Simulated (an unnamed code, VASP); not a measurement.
# TePtS in two plane-wave programs

Wanted: the spread between two codes on one cell, functional and k mesh. The cell is taken from a series of runs on this material, whose earlier steps may have relaxed, scaled, displaced or heated it; both programs get it as it stands.

Main program and level: unnamed code; plane waves, with VASP 6.6.1 beside it; PBE.

### Step 1. The structure

The cell holds 3 atoms: 1 Pt, 1 S and 1 Te. Its edges and angles: a = 3.811 Å, b = 3.839 Å, c = 30.000 Å, α = 90.0°, β = 90.0°, γ = 119.8°. Vacuum lies along c.

As a file:

```cif
data_structure
_symmetry_space_group_name_H-M 'P 1'
_symmetry_Int_Tables_number 1
_cell_length_a 3.8107
_cell_length_b 3.8393
_cell_length_c 30.0000
_cell_angle_alpha 90.000
_cell_angle_beta 90.000
_cell_angle_gamma 119.754
_cell_volume 381.05
loop_
_atom_site_label
_atom_site_type_symbol
_atom_site_fract_x
_atom_site_fract_y
_atom_site_fract_z
_atom_site_occupancy
Pt1 Pt 0.99973 0.99945 0.33492 1
S2 S 0.33255 0.66509 0.37423 1
Te3 Te 0.66773 0.33545 0.28752 1
```

### Step 2. VASP: zone-centre phonons, PBE, pair 1

Second derivatives magnify differences that forces hide, and they need a tight electronic threshold.

Lines of VASP's logs that name or quote its potential files are left out.

Contents of INCAR:

```
SYSTEM = TePtS
PREC = Accurate
ENCUT = 500
EDIFF = 1E-08
NELM = 120
ISMEAR = 0
SIGMA = 0.01
LREAL = .FALSE.
ALGO = Normal
GGA = PE
NBANDS = 17
LASPH = .TRUE.
LORBIT = 11
LWAVE = .FALSE.
LCHARG = .FALSE.
ISIF = 2
LDIPOL = .TRUE.
IDIPOL = 3
DIPOL = 0.5 0.5 0.332
LVHAR = .TRUE.
IBRION = 8
GGA_COMPAT = .FALSE.
EFERMI = MIDGAP
NELMDL = -8
KPAR = 2
```

Contents of POSCAR:

```
TePtS
1.0
    3.8106982977      0.0000000000      0.0000000000
   -1.9053491489      3.3331631473      0.0000000000
    0.0000000000      0.0000000000     30.0000000000
Pt S Te
1 1 1
Direct
    0.9997268539      0.9994537078      0.3349163905
    0.3325467167      0.6650934333      0.3742279862
    0.6677264294      0.3354528589      0.2875222900
```

Contents of KPOINTS:

```
Automatic mesh
0
Gamma
9 9 1
0 0 0
```

PAW data sets: Pt, S and Te (PBE family, release 64).

On the command line:

```bash
$ mpirun -np 2 vasp_std
```

Numbers of over 12 decimals in the logs are rounded to 6 here.

The log of the run:

```text
[banner, memory and clock lines left out]
running    2 mpi-ranks, on    1 nodes
 distrk:  each k-point on    1 cores,    2 groups
 distr:  one band on    1 cores,    1 groups

 POSCAR found type information on POSCAR PtS Te
 POSCAR found :  3 types and       3 ions
 LDA part: xc-table for (Slater+PW92), standard interpolation
 POSCAR, INCAR and KPOINTS ok, starting setup
 FFT: planning ... GRIDC
 FFT: planning ... GRID_SOFT
 FFT: planning ... GRID
 WAVECAR not read
 entering main loop
       N       E                     dE             d eps       ncg     rms          rms(c)
DAV:   1     0.165959051008E+03    0.16596E+03   -0.64788E+03   850   0.863E+02
DAV:   2     0.541800472352E+01   -0.16054E+03   -0.15227E+03  1419   0.151E+02
DAV:   3    -0.148305002323E+02   -0.20249E+02   -0.19930E+02  1095   0.671E+01
DAV:   4    -0.152390410958E+02   -0.40854E+00   -0.40742E+00  1095   0.114E+01
DAV:   5    -0.152492228534E+02   -0.10182E-01   -0.10180E-01  1296   0.181E+00
DAV:   6    -0.152494419019E+02   -0.21905E-03   -0.21904E-03  1208   0.212E-01
DAV:   7    -0.152494467306E+02   -0.48287E-05   -0.48287E-05  1298   0.253E-02
DAV:   8    -0.152494467730E+02   -0.42401E-07   -0.42305E-07  1223   0.262E-03    0.132E+01
DAV:   9    -0.143897888001E+02    0.85966E+00   -0.56096E+00  1186   0.215E+01    0.873E+00
DAV:  10    -0.142648078718E+02    0.12498E+00   -0.20786E+00   993   0.114E+01    0.352E+00
DAV:  11    -0.141981730076E+02    0.66635E-01   -0.26373E-01  1175   0.388E+00    0.691E-01
DAV:  12    -0.141962898062E+02    0.18832E-02   -0.43881E-02  1095   0.161E+00    0.410E-01
DAV:  13    -0.141959619561E+02    0.32785E-03   -0.42663E-03  1239   0.426E-01    0.228E-01
DAV:  14    -0.141961195482E+02   -0.15759E-03   -0.92909E-04  1138   0.154E-01    0.130E-01
[...]
DAV:  25    -0.141964011416E+02   -0.14769E-05   -0.58159E-08   860   0.501E-04    0.204E-04
DAV:  26    -0.141964015362E+02   -0.39457E-06   -0.46639E-09   927   0.256E-04    0.208E-04
DAV:  27    -0.141964018235E+02   -0.28736E-06   -0.29386E-09   874   0.176E-04    0.125E-04
DAV:  28    -0.141964018970E+02   -0.73464E-07   -0.27697E-10   902   0.843E-05    0.663E-05
DAV:  29    -0.141964019576E+02   -0.60646E-07   -0.98232E-11   822   0.636E-05    0.434E-05
DAV:  30    -0.141964019787E+02   -0.21048E-07    0.12709E-10   816   0.372E-05    0.398E-05
DAV:  31    -0.141964019912E+02   -0.12468E-07    0.21611E-10   807   0.326E-05    0.203E-05
DAV:  32    -0.141964019952E+02   -0.40750E-08    0.28848E-10   850   0.146E-05
   1 F= -.14196402E+02 E0= -.14196402E+02  d E =0.000000E+00
 Linear response reoptimize wavefunctions to high precision
DAV:   1    -0.141964019989E+02   -0.36782E-08    0.27515E-10   784   0.106E-05
DAV:   2    -0.141964019989E+02    0.19099E-10    0.30083E-10  1042   0.317E-06
 Linear response DOF=           9
 Linear response progress:
  Degree of freedom:   1/  9
       N       E                     dE             d eps       ncg     rms          rms(c)
RMM:   1    -0.254003160288E+00   -0.25400E+00   -0.25349E-01  2588   0.335E+00
RMM:   2    -0.248079141034E+00    0.59240E-02   -0.73426E-03  2155   0.523E-01    0.212E-01
RMM:   3    -0.247982036678E+00    0.97104E-04   -0.41402E-04  2135   0.129E-01    0.130E-01
RMM:   4    -0.248583843277E+00   -0.60181E-03   -0.71001E-04  2227   0.151E-01    0.225E-02
RMM:   5    -0.248530512179E+00    0.53331E-04   -0.45251E-05  2254   0.421E-02    0.101E-02
RMM:   6    -0.248527247649E+00    0.32645E-05   -0.10009E-05  2323   0.175E-02    0.232E-03
RMM:   7    -0.248516261227E+00    0.10986E-04   -0.15711E-06  2420   0.732E-03    0.147E-03
RMM:   8    -0.248507014336E+00    0.92469E-05   -0.22755E-08  2365   0.207E-03    0.390E-04
RMM:   9    -0.248503762835E+00    0.32515E-05   -0.75119E-08  2473   0.990E-04    0.238E-04
RMM:  10    -0.248504620232E+00   -0.85740E-06    0.64230E-09  2471   0.500E-04    0.469E-05
RMM:  11    -0.248505025585E+00   -0.40535E-06    0.79747E-08  2541   0.148E-04    0.226E-05
[...]
force on displaced ion       1 direction 3 :  -0.000   0.057 -14.215
 Linear response progress:
  Degree of freedom:   4/  9
       N       E                     dE             d eps       ncg     rms          rms(c)
RMM:   1    -0.100944496156E+00   -0.10094E+00    0.25488E-02  3361   0.200E+00
RMM:   2    -0.992802484030E-01    0.16642E-02   -0.27663E-03  2300   0.314E-01    0.139E-01
RMM:   3    -0.993436642520E-01   -0.63416E-04   -0.12262E-04  2236   0.698E-02    0.742E-02
RMM:   4    -0.994909649376E-01   -0.14730E-03   -0.40191E-05  2332   0.373E-02    0.118E-02
RMM:   5    -0.994905830628E-01    0.38187E-06   -0.19143E-06  2441   0.877E-03    0.461E-03
RMM:   6    -0.994736485957E-01    0.16934E-04   -0.49517E-07  2452   0.348E-03    0.118E-03
RMM:   7    -0.994785485507E-01   -0.49000E-05   -0.12777E-08  2473   0.107E-03    0.501E-04
RMM:   8    -0.994797879209E-01   -0.12394E-05    0.64868E-08  2502   0.412E-04    0.196E-04
RMM:   9    -0.994797642394E-01    0.23681E-07    0.12779E-07  2521   0.135E-04    0.643E-05
RMM:  10    -0.994796753536E-01    0.88886E-07    0.21727E-08  2505   0.841E-05    0.203E-05
RMM:  11    -0.994796915578E-01   -0.16204E-07    0.35894E-08  2585   0.345E-05    0.749E-06
RMM:  12    -0.994797198824E-01   -0.28325E-07   -0.16974E-08  2573   0.154E-05    0.552E-06
[...]
RMM:   2    -0.131523998084E+00    0.68176E-02   -0.45902E-03  1507   0.400E-01    0.283E-01
RMM:   3    -0.129742991927E+00    0.17810E-02   -0.14982E-02  1555   0.443E-01    0.258E-01
RMM:   4    -0.127438268281E+00    0.23047E-02   -0.18928E-03  1484   0.189E-01    0.106E-01
RMM:   5    -0.127478157488E+00   -0.39889E-04   -0.30776E-04  1518   0.757E-02    0.257E-02
RMM:   6    -0.127573177473E+00   -0.95020E-04   -0.79103E-06  1530   0.150E-02    0.155E-02
RMM:   7    -0.127701421187E+00   -0.12824E-03   -0.54835E-06  1538   0.104E-02    0.385E-03
RMM:   8    -0.127728133640E+00   -0.26712E-04   -0.70668E-07  1549   0.333E-03    0.227E-03
RMM:   9    -0.127761506563E+00   -0.33373E-04   -0.81414E-07  1495   0.316E-03    0.130E-03
RMM:  10    -0.127798570395E+00   -0.37064E-04   -0.11295E-06  1542   0.304E-03    0.779E-04
RMM:  11    -0.127817603996E+00   -0.19034E-04   -0.68348E-07  1567   0.183E-03    0.299E-04
RMM:  12    -0.127827275412E+00   -0.96714E-05   -0.80680E-08  1564   0.970E-04    0.214E-04
RMM:  13    -0.127830217103E+00   -0.29417E-05   -0.19223E-06  1641   0.106E-03    0.103E-04
RMM:  14    -0.127830585846E+00   -0.36874E-06   -0.13765E-06  1624   0.348E-04    0.627E-05
RMM:  15    -0.127829920811E+00    0.66503E-06   -0.47455E-07  1659   0.318E-04    0.464E-05
RMM:  16    -0.127828491774E+00    0.14290E-05    0.47184E-08  1657   0.198E-04    0.226E-05
RMM:  17    -0.127827770254E+00    0.72152E-06   -0.22066E-07  1627   0.106E-04    0.111E-05
RMM:  18    -0.127827254977E+00    0.51528E-06    0.77298E-09  1615   0.585E-05    0.460E-06
RMM:  19    -0.127827037338E+00    0.21764E-06    0.28906E-08  1588   0.373E-05    0.336E-06
RMM:  20    -0.127827027875E+00    0.94634E-08   -0.52260E-08  1531   0.204E-05    0.968E-07
 first order change of Fermi-energy  -0.10107E+01
 force on displaced ion       2 direction 3 :  -0.000   0.036  -8.447
 Linear response progress:
  Degree of freedom:   7/  9
       N       E                     dE             d eps       ncg     rms          rms(c)
RMM:   1    -0.405533227796E-01   -0.40553E-01    0.29637E-02  3452   0.104E+00
RMM:   2    -0.403135101422E-01    0.23981E-03   -0.17988E-03  2342   0.216E-01    0.895E-02
RMM:   3    -0.402604831308E-01    0.53027E-04   -0.84055E-05  2278   0.543E-02    0.572E-02
RMM:   4    -0.402153337611E-01    0.45149E-04   -0.27101E-05  2384   0.328E-02    0.691E-03
RMM:   5    -0.402070207070E-01    0.83131E-05   -0.11709E-06  2468   0.679E-03    0.386E-03
RMM:   6    -0.401999131922E-01    0.71075E-05   -0.30432E-07  2456   0.303E-03    0.104E-03
RMM:   7    -0.401995064232E-01    0.40677E-06   -0.43586E-09  2517   0.768E-04    0.584E-04
RMM:   8    -0.401994145733E-01    0.91850E-07    0.47280E-08  2515   0.328E-04    0.278E-04
RMM:   9    -0.401993477842E-01    0.66789E-07    0.44382E-08  2514   0.137E-04    0.974E-05
RMM:  10    -0.401993327165E-01    0.15068E-07    0.86082E-09  2516   0.654E-05    0.265E-05
RMM:  11    -0.401993439479E-01   -0.11231E-07   -0.20590E-08  2553   0.275E-05    0.702E-06
RMM:  12    -0.401993563614E-01   -0.12413E-07   -0.46999E-09  2558   0.110E-05    0.328E-06
RMM:  13    -0.401993687642E-01   -0.12403E-07   -0.25391E-09  2499   0.725E-06    0.114E-06
RMM:  14    -0.401993700268E-01   -0.12627E-08   -0.17088E-09  2336   0.374E-06    0.494E-07
 first order change of Fermi-energy  -0.63163E-03
 force on displaced ion       3 direction 1 :  -8.405  -0.001   0.001
 Linear response progress:
  Degree of freedom:   8/  9
       N       E                     dE             d eps       ncg     rms          rms(c)
RMM:   1    -0.408270980781E-01   -0.40827E-01    0.29599E-02  2113   0.104E+00
RMM:   2    -0.405071689204E-01    0.31993E-03   -0.18061E-03  1438   0.217E-01    0.904E-02
RMM:   3    -0.404557744975E-01    0.51394E-04   -0.86430E-05  1383   0.551E-02    0.579E-02
RMM:   4    -0.404125091294E-01    0.43265E-04   -0.27474E-05  1449   0.330E-02    0.734E-03
RMM:   5    -0.404040593997E-01    0.84497E-05   -0.98885E-07  1525   0.725E-03    0.409E-03
RMM:   6    -0.403993903216E-01    0.46691E-05   -0.50741E-07  1518   0.288E-03    0.224E-03
RMM:   7    -0.403964007714E-01    0.29896E-05    0.30779E-08  1515   0.156E-03    0.793E-04
RMM:   8    -0.403964100981E-01   -0.93267E-08   -0.88335E-09  1524   0.600E-04    0.315E-04
 first order change of Fermi-energy   0.96314E-01
 force on displaced ion       3 direction 2 :   0.000  -8.364   0.039
 Linear response progress:
  Degree of freedom:   9/  9
       N       E                     dE             d eps       ncg     rms          rms(c)
RMM:   1    -0.784054339608E-01   -0.78405E-01    0.25710E-02  2327   0.117E+00
RMM:   2    -0.743875665260E-01    0.40179E-02   -0.28561E-03  1511   0.321E-01    0.232E-01
RMM:   3    -0.725498494472E-01    0.18377E-02   -0.13373E-02  1589   0.423E-01    0.229E-01
[... 3 lines left out ...]
RMM:   7    -0.705382124536E-01   -0.94446E-04   -0.39984E-06  1539   0.920E-03    0.533E-03
RMM:   8    -0.705691603936E-01   -0.30948E-04   -0.77586E-07  1546   0.350E-03    0.388E-03
RMM:   9    -0.706143712861E-01   -0.45211E-04   -0.13190E-06  1528   0.428E-03    0.153E-03
RMM:  10    -0.706566032918E-01   -0.42232E-04   -0.88763E-07  1552   0.294E-03    0.915E-04
RMM:  11    -0.706797289550E-01   -0.23126E-04   -0.76414E-07  1581   0.232E-03    0.301E-04
RMM:  12    -0.706888403127E-01   -0.91114E-05    0.52113E-07  1597   0.935E-04    0.235E-04
RMM:  13    -0.706917906991E-01   -0.29504E-05    0.30846E-07  1631   0.808E-04    0.113E-04
RMM:  14    -0.706915403082E-01    0.25039E-06   -0.64393E-07  1671   0.602E-04    0.658E-05
RMM:  15    -0.706916153305E-01   -0.75022E-07   -0.15216E-07  1638   0.283E-04    0.407E-05
RMM:  16    -0.706899608428E-01    0.16545E-05   -0.56129E-07  1678   0.271E-04    0.239E-05
RMM:  17    -0.706892285642E-01    0.73228E-06    0.17490E-07  1625   0.926E-05    0.136E-05
RMM:  18    -0.706887159297E-01    0.51263E-06    0.25454E-07  1623   0.637E-05    0.611E-06
RMM:  19    -0.706884962320E-01    0.21970E-06    0.72648E-08  1605   0.375E-05    0.424E-06
RMM:  20    -0.706884946448E-01    0.15873E-08    0.64812E-08  1553   0.172E-05    0.201E-06
 first order change of Fermi-energy   0.10845E+00
 force on displaced ion       3 direction 3 :  -0.000   0.039  -9.701
 Linear response finished
```

OUTCAR, selected parts (step 2):

```text
ion  position               nearest neighbor table
   1  1.000  0.999  0.335-   2 2.50   2 2.50   2 2.51   3 2.63   3 2.63   3 2.63
   2  0.333  0.665  0.374-   1 2.50   1 2.50   1 2.51
   3  0.668  0.335  0.288-   1 2.63   1 2.63   1 2.63

  LATTYP: Found a base centered orthorhombic cell.
 ALAT       =     3.8106982977
 B/A-ratio  =     1.7493713157
 C/A-ratio  =     7.8725728610

 Subroutine GETGRP returns: Found  2 space group operations
 (whereof  2 operations were pure point group operations)

The static configuration has the point symmetry C_1h.

 Found     25 irreducible k-points:

   k-points           NKPTS =     25   k-points in BZ     NKDIM =     25   number of bands    NBANDS=     17

   dimension x,y,z NGX =    28 NGY =   28 NGZ =  224
   dimension x,y,z NGXF=    56 NGYF=   56 NGZF=  448

   ENCUT  =  500.0 eV  36.75 Ry    6.06 a.u.   6.95  7.00 54.70*2*pi/ulx,y,z

   NELECT =      22.0000    total number of electrons

 k-points in reciprocal lattice and weights: Automatic mesh
   0.00000000  0.00000000  0.00000000       0.012
   0.11111111  0.00000000  0.00000000       0.049
   0.22222222  0.00000000  0.00000000       0.049
   0.33333333  0.00000000  0.00000000       0.049
   0.44444444  0.00000000  0.00000000       0.049
   0.00000000  0.11111111  0.00000000       0.025
   0.11111111  0.11111111  0.00000000       0.049
   0.22222222  0.11111111  0.00000000       0.049
   0.33333333  0.11111111  0.00000000       0.049
[...]
0.00000000  0.44444444  0.00000000       0.025
   0.11111111  0.44444444  0.00000000       0.025

 dipolmoment           0.000000      0.000000      0.104323 electrons x Angstroem

 average (electrostatic) potential at core
       1 -77.6483       2 -94.6739       3 -97.9058

  Total       -0.2645041     -0.6392464     -0.0954988      0.0000000      0.0008932     -0.0000000
  in kB       -1.1121427     -2.6877972     -0.4015376      0.0000000      0.0037555     -0.0000000
  external PRESSURE =      -1.4004925 kB  Pullay stress =       0.0000000 kB

  energy-cutoff  :      500.00
  volume of cell :      381.05
      direct lattice vectors                 reciprocal lattice vectors
     3.810698298  0.000000000  0.000000000     0.262419095  0.150007659  0.000000000
    -1.905349149  3.333163147  0.000000000     0.000000000  0.300015318  0.000000000
     0.000000000  0.000000000 30.000000000     0.000000000  0.000000000  0.033333333

 POSITION                                       TOTAL-FORCE (eV/Angst)
 -----------------------------------------------------------------------------------
      1.90535      3.33134     10.04749         0.000000     -0.000105     -0.001189
      0.00000      2.21686     11.22684        -0.000000      0.000429     -0.028945
      1.90535      1.11812      8.62567         0.000000     -0.000324      0.030135
 -----------------------------------------------------------------------------------
    total drift:                               -0.000000      0.000157     -0.000183

 Eigenvectors and eigenvalues of the dynamical matrix
 ----------------------------------------------------

   1 f  =    8.519326 THz    53.528507 2PiTHz  284.174143 cm-1    35.233087 meV
             X         Y         Z           dx          dy          dz
      1.905349  3.331342 10.047492    -0.000000    0.004962   -0.357857
      0.000000  2.216865 11.226840     0.000000   -0.011513    0.933591
      1.905349  1.118119  8.625669     0.000000   -0.000368   -0.013768

   2 f  =    7.150655 THz    44.928890 2PiTHz  238.520176 cm-1    29.572719 meV
             X         Y         Z           dx          dy          dz
      1.905349  3.331342 10.047492     0.420912   -0.000000   -0.000000
      0.000000  2.216865 11.226840    -0.904632    0.000000    0.000000
      1.905349  1.118119  8.625669    -0.066889    0.000000   -0.000000

   3 f  =    7.012013 THz    44.057779 2PiTHz  233.895589 cm-1    28.999344 meV
             X         Y         Z           dx          dy          dz
      1.905349  3.331342 10.047492     0.000000    0.424538    0.002964
      0.000000  2.216865 11.226840    -0.000000   -0.902463   -0.012233
      1.905349  1.118119  8.625669    -0.000000   -0.071830    0.003016

   4 f  =    5.311276 THz    33.371730 2PiTHz  177.165090 cm-1    21.965662 meV
             X         Y         Z           dx          dy          dz
      1.905349  3.331342 10.047492     0.000000   -0.014976    0.549386
      0.000000  2.216865 11.226840     0.000000   -0.012623    0.198560
      1.905349  1.118119  8.625669    -0.000000    0.024888   -0.811016

   5 f  =    4.996441 THz    31.393564 2PiTHz  166.663330 cm-1    20.663610 meV
             X         Y         Z           dx          dy          dz
      1.905349  3.331342 10.047492    -0.522549    0.000000    0.000000
      0.000000  2.216865 11.226840    -0.302087    0.000000    0.000000
      1.905349  1.118119  8.625669     0.797299   -0.000000   -0.000000

   6 f  =    4.982198 THz    31.304076 2PiTHz  166.188252 cm-1    20.604708 meV
             X         Y         Z           dx          dy          dz
      1.905349  3.331342 10.047492     0.000000    0.519486    0.017103
      0.000000  2.216865 11.226840     0.000000    0.307654    0.006898
      1.905349  1.118119  8.625669    -0.000000   -0.796549   -0.025551

   7 f/i=    0.000794 THz     0.004990 2PiTHz    0.026492 cm-1     0.003285 meV
             X         Y         Z           dx          dy          dz
      1.905349  3.331342 10.047492     0.741468    0.000000    0.000000
      0.000000  2.216865 11.226840     0.300640    0.000000    0.000000
      1.905349  1.118119  8.625669     0.599867    0.000000    0.000000

   8 f/i=    0.002910 THz     0.018283 2PiTHz    0.097064 cm-1     0.012034 meV
             X         Y         Z           dx          dy          dz
      1.905349  3.331342 10.047492     0.000000   -0.741386   -0.000444
      0.000000  2.216865 11.226840     0.000000   -0.301026   -0.000184
      1.905349  1.118119  8.625669     0.000000   -0.599775   -0.000376

   9 f/i=    0.118916 THz     0.747174 2PiTHz    3.966626 cm-1     0.491799 meV
             X         Y         Z           dx          dy          dz
      1.905349  3.331342 10.047492     0.000000    0.000622   -0.754859
      0.000000  2.216865 11.226840     0.000000   -0.000125   -0.297969
      1.905349  1.118119  8.625669     0.000000    0.000311   -0.584296

 ELASTIC MODULI CONTR FROM IONIC RELAXATION (kBar)
 Direction    XX          YY          ZZ          XY          YZ          ZX
 --------------------------------------------------------------------------------
 XX        -144.5013    -80.9185   -130.2992      0.0000     60.5680     -0.0000
 YY         -80.9185   -140.1210   -129.3249      0.0000    -55.5228      0.0000
 ZZ        -130.2992   -129.3249   -153.6473      0.0000      0.6234     -0.0000
 XY           0.0000      0.0000      0.0000    -34.9269      0.0000     58.4076
 YZ          60.5680    -55.5228      0.6234      0.0000   -119.4681      0.0000
 ZX          -0.0000      0.0000     -0.0000     58.4076      0.0000   -103.3228
 --------------------------------------------------------------------------------

 vacuum level on the upper side and lower side of the slab         2.877         1.391
```

The gap is read on the k-mesh alone, so it is an upper bound where the band edges lie off the mesh. Energies printed during the response cycles are not total energies of the cell.

### A check: the dipole correction in a response run

The input of VASP's phonon run in step 2 combines linear response (IBRION = 8) with the dipole correction (LDIPOL). VASP doesn't warn of that, but in this version the combination can spoil the modes that move atoms along the normal.

The rerun leaves the dipole correction out. Changes to INCAR:

```diff
-LDIPOL = .TRUE.
-IDIPOL = 3
-DIPOL = 0.5 0.5 0.332
-LVHAR = .TRUE.
-KPAR = 2
+KPAR = 8
```

KPAR shares the k points among the ranks. Before and after:

| run | LDIPOL |
| --- | --- |
| first run | on |
| rerun | off |
| finite displacements | on |

The modes in cm⁻¹, with imaginary ones negative and each column sorted, so that a row need not be the same vibration throughout:

| no. | first run | rerun | finite displacements |
| --- | --- | --- | --- |
| 1 | -4.0 | -0.1 | -0.1 |
| 2 | -0.1 | 0.0 | -0.1 |
| 3 | 0.0 | 0.0 | 0.0 |
| 4 | 166.2 | 166.2 | 166.2 |
| 5 | 166.7 | 166.7 | 166.7 |
| 6 | 177.2 | 177.9 | 177.7 |
| 7 | 233.9 | 233.9 | 233.9 |
| 8 | 238.5 | 238.5 | 238.5 |
| 9 | 284.2 | 282.8 | 282.9 |

Finite displacements (IBRION = 6) are an independent check, and do work with the dipole correction. Row by row, the rerun and that check differ by at most 0.2 cm⁻¹. The first run was on 2 MPI ranks of Intel Xeon Platinum 8259CL at 2.50GHz (Skylake/Cascade Lake), shared host. The new runs used another build of VASP 6.6.1, on 8 MPI ranks of AMD EPYC (Zen 3) in a virtual machine, shared host.

Row by row, the first run and the rerun differ by at most 3.9 cm⁻¹. The other numbers above are still those of the first settings.

(Part 1 of 3 ends here.)

[Lines on the potential files, build, host, timing and source positions are cut from VASP's logs without a mark.]

[Logs are printed without paths, hosts, clocks, repeated set-up lines and the standing remarks that a program may print on its own settings, such as how far it seeks lower states.]

[Hosts, paths, dates, database ids (printed as entryN), source tags and the programs' standing remarks are cut or masked in the printed files.]

[VASP runs that did not converge can be left out without a line of their own.]
